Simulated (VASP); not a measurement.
**WSe2: G0W0 quasiparticle levels with PBE**

Crystal: WSe2.

```xyz
3
Lattice="3.2972 0.0000 0.0000 -1.6486 2.8555 0.0000 0.0000 0.0000 7.1843" Properties=species:S:1:pos:R:3 pbc="T T T"
W     0.0000    0.0000    0.0000
Se    0.0000    1.9036    1.6662
Se    0.0000    1.9036    5.5181
```

```yaml
Program: VASP 6.6.1
Task: G0W0 quasiparticle levels
Functional: PBE
Potentials_or_basis: VASP PAW PBE potentials, release 64 (W_sv_GW, Se_GW)
Cutoff: 500 eV
k_mesh: 6 × 6 × 2
Occupations: gaussian, width 0.01 eV
Spin: no spin polarisation
Dipole_correction: no
GW_scheme: G0W0
GW_iterations: 1
Cutoff_of_the_response_function: 200
Frequency_points: 48
Empty_bands: 501
Further_INCAR_settings: ALGO = EVGW0; EDIFF = 1e-08; NBANDS = 514
```

```json
{
  "Band gap on the k mesh, mean-field level": "1.37 eV, indirect (least direct gap 1.55 eV)",
  "Quasiparticle gap": "1.94 eV",
  "Least direct quasiparticle gap": "2.20 eV"
}
```

Mean-field levels at points of the mesh, in eV from the valence-band top:
```
           k point  band 9  band 10  band 11  band 12  band 13  band 14  band 15  band 16  band 17
(0.00, 0.00, 0.00)   -2.46    -1.54    -1.31    -1.31    -0.74     2.93     2.93     3.06     3.06
(0.50, 0.00, 0.00)   -4.46    -3.08    -1.88    -1.22    -1.04     2.35     2.59     3.96     4.05
(0.00, 0.00, 0.50)   -2.46    -2.46    -1.33    -1.33     0.00     2.87     2.87     3.14     3.14
(0.50, 0.00, 0.50)   -4.13    -3.10    -2.56    -0.98    -0.92     2.36     2.80     3.33     4.30
```

It took 34 min on 1 thread of Intel(R) Xeon(R) 6975P-C (Granite Rapids), with other jobs on the host, peak memory 1.6 GiB.

Caveat: the k points lie up to 0.44 Å⁻¹ apart; screening cutoff and mesh are small and nothing is extrapolated, so the quasiparticle values aren't converged; spin-orbit coupling is left out, which moves the levels of the heavy elements. A k mesh can miss the band edges.

A second look at the settings:

There is a warning in the output of the VASP run above:

```
Automatic setting of frequency mesh for GW failed. Frequency mesh
properly not suitable for determining QP energies. Consider
increasing number of kpoints.
```

The frequency grid, with NOMEGA = 48 and OMEGAMAX left to VASP, is too coarse for a Kohn–Sham gap of 1.37 eV. By default VASP stretches the grid to reach the deepest valence level, and W_sv_GW holds deep semicore states, so few points are left for the transitions near the gap. The warning speaks of k-points, but it appears when OMEGAMAX/NOMEGA is more than about half the Kohn–Sham gap, and a denser frequency grid ends it on the same k mesh.

The run was repeated with these lines in the INCAR, all else as before:

```
NOMEGA = 96
OMEGAMAX = 30
```

The warning no longer appears. A third run, with NOMEGA = 192, tests whether that is enough.

|  | first run | second run | third run |
| --- | --- | --- | --- |
| quasiparticle gap (eV) | 1.94 | 1.76 | 1.75 |
| least direct quasiparticle gap (eV) | 2.20 | 2.04 | 2.04 |

The coarse grid made the gap 0.18 eV wider than the second run's. Refining further moves it by only 0.01 eV, so about 1.75 eV is the value to keep from these settings. The k mesh, the bands and the response cutoff are unchanged, so this says nothing about their convergence.

All runs used VASP 6.6.1, the later ones in a build with local bug fixes that don't change this comparison. The second took 64 min on one core of an Intel Xeon Platinum 8375C, on a shared host.

Launch command:

```sh
cat potpaw_PBE.64/W_sv_GW/POTCAR potpaw_PBE.64/Se_GW/POTCAR > POTCAR
cp INCAR.step1 INCAR
mpirun -np 1 vasp_std > vasp.out
cp INCAR.step2 INCAR
mpirun -np 1 vasp_std > vasp.out
cp INCAR.step3 INCAR
mpirun -np 1 vasp_std > vasp.out
```
